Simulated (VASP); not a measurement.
Runs of VASP 6.6.1 on MgO. The structure is that of space group P6_3mc (No. 186), or close to it. The cells are those of the table. 

```csv
task,level,potentials or basis,cell,k mesh,cutoff (eV),smearing,second run,gap on the mesh (eV),pressure (GPa),largest force (eV/Å)
single point,PBEsol,"VASP PAW PBE potentials, release 64 (Mg, O)","a = 3.301, b = 3.301, c = 5.028 Å, angles 90.0, 90.0, 120.0°, 4 atoms",9 × 9 × 6,520,gaussian 0.02 eV,-,3.36,(b),-
single point,LDA,"VASP PAW LDA potentials, release 64 (Mg, O)","a = 3.301, b = 3.301, c = 5.028 Å, angles 90.0, 90.0, 120.0°, 4 atoms",9 × 9 × 6,520,gaussian 0.02 eV,-,3.38,-5.7,(a)
single point,PBEsol,"VASP PAW PBE potentials, release 64 (Mg, O)","a = 3.241, b = 3.241, c = 5.192 Å, angles 90.0, 90.0, 120.0°, 4 atoms",6 × 6 × 4,520,gaussian 0.1 eV,-,3.60,(c),0.17
single point,LDA,"VASP PAW LDA potentials, release 64 (Mg_sv, O)","a = 3.301, b = 3.301, c = 5.028 Å, angles 90.0, 90.0, 120.0°, 4 atoms",9 × 9 × 6,600,gaussian 0.02 eV,valence_matched,3.39,-4.3,0.02
relaxation of cell and atoms,PBEsol,"VASP PAW PBE potentials, release 64 (Mg, O)","relaxed from a = 3.241, b = 3.241, c = 5.192 Å, angles 90.0, 90.0, 120.0°, 4 atoms",9 × 9 × 6,600,gaussian 0.02 eV,-,3.37,0.0,-
```

Alike in all rows: no spin polarisation.

**Question.** Fill in the values left out.

**Answer.** (a) 0.04; (b) -0.3; (c) 1.1.

Caveats: the PAW data sets were made with another functional, which shifts forces and pressure a little (some runs); the cutoff is under 1.25 times the usual one of these potentials, so pressure, stress and relaxed cells hold a basis-set (Pulay) error (some runs).

A k mesh can miss the band edges.

The runs don't all hold the same shells in valence.

A closer look at the VASP input:

A setting needs another look in one of the VASP runs behind these results (MgO, LDA, 9×9×6 mesh, Mg_sv). ENCUT = 600 eV leaves little margin over the default cutoff (ENMAX) of the Mg_sv potential. An incomplete basis shows most in the stress, where it acts as a false pressure (Pulay stress), and so also in a relaxed cell. The usual choice for stresses is about 1.3 times the largest ENMAX.

So the calculation was run again with this line in the INCAR, all else as before:

```
ENCUT = 650
```

|  | first run | second run |
| --- | --- | --- |
| pressure (GPa) | -4.34 | -4.65 |
| gap on the k mesh (eV) | 3.39 | 3.39 |

With the change the pressure falls by 0.31 GPa. As far as this setting goes, the second run's values are the better ones. The other settings and the input cell are as before, and weren't tested.

Both runs used VASP 6.6.1, the later one in a build with local bug fixes that don't change this comparison. The second took 33 s on one core of an Intel Xeon 6975P-C, on a shared host.

The runs were launched with `mpirun -np 1 vasp_std > vasp.out`.
